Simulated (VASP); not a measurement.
SnO2: G0W0 quasiparticle levels with LDA

SnO2:

```
Sn O
1.0
     0.00000    2.53347    2.53347
     2.53347    0.00000    2.53347
     2.53347    2.53347    0.00000
Sn O
1 2
Direct
  0.00000 0.00000 0.00000
  0.25000 0.25000 0.25000
  0.75000 0.75000 0.75000
```

- Program: VASP 6.6.1
- Task: G0W0 quasiparticle levels
- Functional: LDA
- Potentials or basis: VASP PAW LDA potentials, release 64 (Sn_d_GW, O_GW)
- Cutoff: 500 eV
- k mesh: 4 × 4 × 4
- Occupations: gaussian, width 0.01 eV
- Spin: no spin polarisation
- Dipole correction: no
- GW scheme: G0W0
- GW iterations: 1
- Cutoff of the response function: 60
- Frequency points: 48
- Empty bands: 90
- Further INCAR settings: ALGO = EVGW0; EDIFF = 1e-08; NBANDS = 103

```
Quasiparticle gap                                   : 0.87 eV
Least direct quasiparticle gap                      : 2.40 eV
Band gap of the starting levels on the mesh         : 0.21 eV
Least direct gap of the starting levels on the mesh : 1.64 eV
```

Run time: 5.4 min on 1 thread of Intel(R) Xeon(R) Platinum 8259CL CPU @ 2.50GHz (Skylake/Cascade Lake), on a shared host, peak memory 0.31 GiB.

Caveat: the k points lie up to 0.54 Å⁻¹ apart; screening cutoff and mesh are small and nothing is extrapolated, so the quasiparticle values aren't converged; the structure was generated, so it needn't be the stable form of SnO2; spin-orbit coupling is left out, which moves the levels of the heavy elements.

Follow-up:

The output of the VASP run above holds a warning:

```
Automatic setting of frequency mesh for GW failed. Frequency mesh
properly not suitable for determining QP energies. Consider
increasing number of kpoints.
```

The frequency grid, with NOMEGA = 48 and OMEGAMAX left to VASP, is too coarse for a Kohn–Sham gap of 0.21 eV. The warning speaks of k-points, but it appears when OMEGAMAX/NOMEGA is more than about half the Kohn–Sham gap, and a denser frequency grid ends it on the same k mesh.

The run was repeated with these lines in the INCAR, all else as before:

```
NOMEGA = 320
OMEGAMAX = 30
```

The warning no longer appears. A third run, with NOMEGA = 480, tests whether that is enough.

|  | first run | second run | third run |
| --- | --- | --- | --- |
| quasiparticle gap (eV) | 0.87 | 0.87 | 0.86 |
| least direct quasiparticle gap (eV) | 2.40 | 2.38 | 2.38 |

Here the coarse grid did little harm: the three values of the gap lie within 0.01 eV, and those of the direct gap within 0.02 eV. That could only be known by checking. The k mesh, the bands and the response cutoff are unchanged, so this says nothing about their convergence.

All runs used VASP 6.6.1, the later ones in a build with local bug fixes that don't change this comparison. The second took 96 s on one core of an Intel Xeon 6975P-C, on a shared host.

The calculation was launched with:

```sh
cat potpaw_LDA.64/Sn_d_GW/POTCAR potpaw_LDA.64/O_GW/POTCAR > POTCAR
cp INCAR.step1 INCAR
mpirun -np 1 vasp_std > vasp.out
cp INCAR.step2 INCAR
mpirun -np 1 vasp_std > vasp.out
cp INCAR.step3 INCAR
mpirun -np 1 vasp_std > vasp.out
```
